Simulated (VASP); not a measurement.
# ZrS2 (P-3m1) in VASP: notebook

Aim: see how the results for ZrS2 move with the level of theory and the settings. Levels: PBE, LDA. Tasks: G0W0 quasiparticle levels, evGW0 quasiparticle levels, band structure.

Everything below comes from runs of VASP 6.6.1. Logs are shortened: lines on timing, memory, paths and dates and some standing lists are left out, and cuts for length are marked.

**Measured values to compare with.**

From “Stress-Tuned Optical Transitions in Layered 1T-MX2 (M= Hf, Zr, Sn; X= S, Se) Crystals”, 2022, arxiv:2210.12074, for a bulk crystal of ZrS2: band gap 1.68 eV (indirect).

How close the calculation comes is told below.

### 1 Starting point

Symmetry: P-3m1, No. 164, trigonal system. Conventional cell: a = 3.691 Å, b = 3.691 Å, c = 6.041 Å, α = 90.00°, β = 90.00°, γ = 120.00°. Around Zr (site symmetry -3m) lie 6 S at 2.57 Å. S (site symmetry 3m) has 3 Zr at 2.57 Å as nearest neighbours.

The cell is a database's computed one.

### 2 G0W0 quasiparticle levels, PBE

Contents of POSCAR:

```
ZrS2
1.0
    3.6913825498      0.0000000000      0.0000000000
   -1.8456912749      3.1968310632      0.0000000000
    0.0000000000      0.0000000000      6.0410770100
Zr S
1 2
Direct
    0.0000000000      0.0000000000      0.0000000000
    0.3333333333      0.6666666667      0.2379099700
    0.6666666667      0.3333333333      0.7620900300
```

Contents of INCAR.step1:

```
SYSTEM = ZrS2
PREC = Accurate ; ENCUT = 450
EDIFF = 1E-8 ; ISMEAR = 0
SIGMA = 0.01 ; LREAL = .False.
LASPH = .True. ; NELM = 60
ALGO = Normal ; LWAVE = .True.
LCHARG = .False. ; GGA = PE
```

Contents of INCAR.step2:

```
SYSTEM = ZrS2
PREC = Accurate ; ENCUT = 450
EDIFF = 1E-8 ; ISMEAR = 0
SIGMA = 0.01 ; LREAL = .False.
LASPH = .True. ; NELM = 1
ALGO = Exact ; LWAVE = .True.
LCHARG = .False. ; GGA = PE
NBANDS = 136 ; LOPTICS = .True.
ISTART = 1
```

Contents of INCAR.step3:

```
SYSTEM = ZrS2
PREC = Accurate ; ENCUT = 450
EDIFF = 1E-8 ; ISMEAR = 0
SIGMA = 0.01 ; LREAL = .False.
LASPH = .True. ; ALGO = EVGW0
LWAVE = .True. ; LCHARG = .False.
GGA = PE ; NELMGW = 1
NBANDS = 136 ; ENCUTGW = 120
NOMEGA = 64 ; PRECFOCK = Fast
ISTART = 1 ; NBANDSGW = 20
```

Contents of INCAR.step4:

```
SYSTEM = ZrS2
PREC = Accurate ; ENCUT = 450
EDIFF = 1E-8 ; ISMEAR = 0
SIGMA = 0.01 ; LREAL = .False.
LASPH = .True. ; ALGO = BSE
LWAVE = .False. ; LCHARG = .False.
GGA = PE ; NBANDS = 136
ENCUTGW = 120 ; NBANDSO = 3
NBANDSV = 4 ; ANTIRES = 0
OMEGAMAX = 20 ; PRECFOCK = Fast
ISTART = 1 ; NBSEEIG = 10
```

Contents of KPOINTS:

```
regular mesh
0
Gamma
  4 4 3
  0 0 0
```

Potentials or basis: VASP PAW PBE potentials, release 64 (Zr_sv_GW, S_GW).

Launch:

```bash
cat potpaw_PBE.64/Zr_sv_GW/POTCAR potpaw_PBE.64/S_GW/POTCAR > POTCAR
cp INCAR.step1 INCAR
mpirun -np 1 vasp_std > vasp.out
cp INCAR.step2 INCAR
mpirun -np 1 vasp_std > vasp.out
cp INCAR.step3 INCAR
mpirun -np 1 vasp_std > vasp.out
cp INCAR.step4 INCAR
mpirun -np 1 vasp_std > vasp.out
```

OUTCAR:

```text
SYSTEM = ZrS2
   PREC = Accurate
   ENCUT = 450
   EDIFF = 1E-8
   ISMEAR = 0
   LREAL = .False.
   LASPH = .True.
   GGA = PE
   ENCUTGW = 120
   PRECFOCK = Fast
   ISTART = 1

 ion  position               nearest neighbor table
   1  0.000  0.000  0.000-
   2  0.333  0.667  0.238-
   3  0.667  0.333  0.762-

  LATTYP: Found a hexagonal cell.
 ALAT       =     3.6913825498
 C/A-ratio  =     1.6365350728

  Lattice vectors:

 A1 = (   3.6913825498,   0.0000000000,   0.0000000000)
 A2 = (  -1.8456912749,   3.1968310632,   0.0000000000)
 A3 = (   0.0000000000,   0.0000000000,   6.0410770100)

Analysis of symmetry for initial positions (statically):
=====================================================================
 Subroutine PRICEL returns:
 Original cell was already a primitive cell.

 Routine SETGRP: Setting up the symmetry group for a
 hexagonal supercell.

 Subroutine GETGRP returns: Found 12 space group operations
 (whereof 12 operations were pure point group operations)
 out of a pool of 24 trial point group operations.

The static configuration has the point symmetry D_3d.

Analysis of symmetry for dynamics (positions and initial velocities):
=====================================================================
 Subroutine PRICEL returns:
 Original cell was already a primitive cell.

 Routine SETGRP: Setting up the symmetry group for a
 hexagonal supercell.

 Subroutine GETGRP returns: Found 12 space group operations
 (whereof 12 operations were pure point group operations)
 out of a pool of 24 trial point group operations.

The dynamic configuration has the point symmetry D_3d.

 Subroutine INISYM returns: Found 12 space group operations
 (whereof 12 operations are pure point group operations),
 and found     1 'primitive' translations

----------------------------------------------------------------------------------------

                                     Primitive cell

  volume of cell :      71.2891

  direct lattice vectors                    reciprocal lattice vectors
     3.691382550  0.000000000  0.000000000     0.270901210  0.156404887  0.000000000
    -1.845691275  3.196831063  0.000000000     0.000000000  0.312809773  0.000000000
     0.000000000  0.000000000  6.041077010     0.000000000  0.000000000  0.165533397

  length of vectors
     3.691382550  3.691382550  6.041077010     0.312809773  0.312809773  0.165533397

  position of ions in fractional coordinates (direct lattice)
     0.000000000  0.000000000  0.000000000
     0.333333333  0.666666667  0.237909970
     0.666666667  0.333333333  0.762090030

  ion indices of the primitive-cell ions
   primitive index   ion index
                 1           1
                 2           2
                 3           3

----------------------------------------------------------------------------------------

 KPOINTS: regular mesh

Automatic generation of k-mesh.
 Grid dimensions read from file:
 generate k-points for:    4    4    3

 Generating k-lattice:

  Cartesian coordinates                     Fractional coordinates (reciprocal lattice)
     0.067725303  0.039101222  0.000000000     0.250000000 -0.000000000  0.000000000
     0.000000000  0.078202443  0.000000000     0.000000000  0.250000000  0.000000000
     0.000000000  0.000000000  0.055177799     0.000000000  0.000000000  0.333333333

  Length of vectors
     0.078202443  0.078202443  0.055177799

  Shift w.r.t. Gamma in fractional coordinates (k-lattice)
     0.000000000  0.000000000  0.000000000

 Subroutine IBZKPT returns following result:
 ===========================================

 Found      9 irreducible k-points:

 Following reciprocal coordinates:
            Coordinates               Weight
  0.000000  0.000000  0.000000      1.000000
  0.250000 -0.000000  0.000000      6.000000
  0.500000 -0.000000  0.000000      3.000000
  0.250000  0.250000  0.000000      6.000000
  0.000000  0.000000  0.333333      2.000000
  0.250000 -0.000000  0.333333      6.000000
  0.000000  0.250000  0.333333      6.000000
  0.500000 -0.000000  0.333333      6.000000
  0.250000  0.250000  0.333333     12.000000
   k-points           NKPTS =      9   k-points in BZ     NKDIM =     48   number of bands    NBANDS=    136
   number of dos      NEDOS =    301   number of ions     NIONS =      3
   total plane-waves  NPLWV =  32928
   dimension x,y,z NGX =    28 NGY =   28 NGZ =   42
   dimension x,y,z NGXF=    56 NGYF=   56 NGZF=   84
   ions per type =               1   2
   NGX,Y,Z   is equivalent  to a cutoff of  12.61, 12.61, 11.56 a.u.
   NGXF,Y,Z  is equivalent  to a cutoff of  25.22, 25.22, 23.12 a.u.
 SYSTEM =  ZrS2
   PREC   = accura    normal or accurate (medium, high low for compatibility)
   ISTART =      1    job   : 0-new  1-cont  2-samecut
   ICHARG =      0    charge: 1-file 2-atom 10-const
   ISPIN  =      1    spin polarized calculation?
   LNONCOLLINEAR =      F non collinear calculations
   LSORBIT =      F    spin-orbit coupling
   LASPH  =      T    aspherical Exc in radial PAW
   ENCUT  =  450.0 eV  33.07 Ry    5.75 a.u.   6.38  6.38 10.45*2*pi/ulx,y,z
   NELM   =     60;   NELMIN=  2; NELMDL=  0     # of ELM steps
   EDIFF  = 0.1E-07   stopping-criterion for ELM
   LREAL  =      F    real-space projection
   EDIFFG = 0.1E-06   stopping-criterion for IOM
   NSW    =      0    number of steps for IOM
   IBRION =     -1    ionic relax: 0-MD 1-quasi-New 2-CG
   NFREE  =      0    steps in history (QN), initial steepest desc. (CG)
   ISIF   =      0    stress and relaxation
   ISYM   =      3    0-nonsym 1-usesym 2-fastsym
   POTIM  = 0.5000    time-step for ionic-motion
   TEBEG  =    0.0;   TEEND  =   0.0 temperature during run
   PSTRESS=    0.0 pullay stress
   NELECT =      24.0000    total number of electrons
   NUPDOWN=      -1.0000    fix difference up-down
   EMIN   =  10.00;   EMAX   =-10.00  energy-range for DOS
   EFERMI =   0.00;   METHOD = LEGACY
   ISMEAR =     0;   SIGMA  =   0.01  broadening in eV -4-tet -1-fermi 0-gaus
   EFERMI_NEDOS =   21; number of points for ismear=-14 and -15
   IALGO  =     38    algorithm
   IMIX   =      4    mixing-type and parameters
     AMIX     =   0.40;   BMIX     =  1.00
     AMIX_MAG =   1.60;   BMIX_MAG =  1.00
  volume/ion in A,a.u.               =      23.76       160.36
  Fermi-wavevector in a.u.,A,eV,Ry     =   1.138861  2.152136 17.646828  1.297005
  Thomas-Fermi vector in A             =   2.275565
   LORBIT       =      0    0 simple, 1 ext, 2 COOP (PROOUT), +10 PAW based schemes
   GGA     = PE    functional components
   LHFCALC =     T    Hartree Fock is set to
   PRECFOCK=fast      Normal, Fast or Accurate (Low or Medium for compatibility)
   ENCUT4O =  -1.0   cutoff for four orbital integrals eV
   NKREDX  =     1    reduce k-point grid by
   NKREDY  =     1    reduce k-point grid by
   NKREDZ  =     1    reduce k-point grid by
   AEXX    =    1.0000 exact exchange contribution
   HFSCREEN=    0.0000 screening length (either q_TF or 0.3 A-1)
   HFSCREENC=   0.0000 screening length for correlation (either q_TF or 0.3 A-1)
   ENCUTFOCK=  -1.0 apply spherical cutoff to Coloumb kernel
   IVDW    =     0    specifies the selected vdW correction
   LEPSILON=     F    determine dielectric tensor
   LRPA    =     F    only Hartree local field effects (RPA)
   LRPAFORCE           =     F    calculate RPA forces
   ENCUTGW             = 120.0    cutoff for response function in eV
   ENCUTGWSOFT         =  96.0    soft cutoff for Coulomb kernel in GW response function in eV
   ENCUTLF             =  -1.0    cutoff for local field effects
   NELMGW              =     1    number of iterations in solving QP/BSE equation
   NELMHF              =     1    number of iterations in the inner HF iteration
   NKREDLFX            =     1    NKREDLFY  =   1   NKREDLFZ  =   1
 non-spin polarized calculation
 Gauss-broadening in eV      SIGMA  =   0.01
  energy-cutoff  :      450.00
  volume of cell :       71.29
 maximum number of plane-waves:      1578
 NGX is ok and might be reduce to    28
  NGX = 14; NGY = 14; NGZ = 24
   NGX = 13   NGY = 13   NGZ = 21
 maximum number of plane-waves:       233
 NGX is ok and might be reduce to    14

 BSE (scaLAPACK) attempting allocation of   0.005 Gbyte  rank=    576

=======================================================================
```

Wall time 7.9 min (1 thread of Intel Xeon Platinum 8259CL at 2.50GHz (Skylake/Cascade Lake), shared host); peak memory 0.74 GiB.

Results:

* Band gap on the k mesh, mean-field level: 1.11 eV, indirect (least direct gap 1.61 eV)
* Quasiparticle gap: 2.09 eV
* Least direct quasiparticle gap: 2.76 eV

Mean-field levels at points of the mesh, in eV from the valence-band top:
```csv
k point,band 10,band 11,band 12,band 13,band 14,band 15
"(0.00, 0.00, 0.00)",-0.04,-0.04,0.00,1.61,1.61,2.45
"(0.50, 0.00, 0.00)",-2.31,-1.60,-1.12,1.22,3.26,3.52
```

Dielectric function (mean over the directions given):
```
energy (eV)  real part  imaginary part
       0.32       8.94            0.06
       0.96       9.79            0.23
       1.60      12.43            0.73
       2.32      27.96           19.25
       2.96      -5.14           20.43
       3.68      -1.54            2.61
       4.32       0.93            2.35
       5.04       3.44            4.00
       5.69      -2.29            6.84
       6.41      -1.16            4.76
       7.05      -2.76            1.63
       7.69      -1.50            1.72
       8.41      -0.63            1.48
       9.05      -2.51            0.41
       9.77      -1.16            0.10
      10.41      -0.67            0.06
      11.13      -0.34            0.04
      11.77      -0.14            0.03
      12.49       0.04            0.02
      13.13       0.15            0.02
      13.77       0.25            0.01
      14.49       0.34            0.01
      15.14       0.40            0.01
      15.86       0.47            0.01
      16.50       0.51            0.01
      17.22       0.56            0.01
      17.86       0.59            0.01
      18.58       0.63            0.00
      19.22       0.65            0.00
      19.94       0.68            0.00
```

Lowest excitation energies (eV) and strengths:
```csv
energy,strength
2.363,0
2.401,38.3
2.401,38.6
2.401,0.252
2.441,2.2
2.441,2.2
2.516,0
2.516,0
2.520,0
2.573,0.0217
```

Caveat: the k mesh is coarse (spacing up to 0.49 Å⁻¹), so the values aren't converged; screening cutoff and mesh are small and nothing is extrapolated, so the quasiparticle values aren't converged; spectra need much finer meshes, so this one isn't converged; an odd mesh through Γ misses points on the zone boundary, where band edges often lie.

(Part 1 of 2 ends here.)
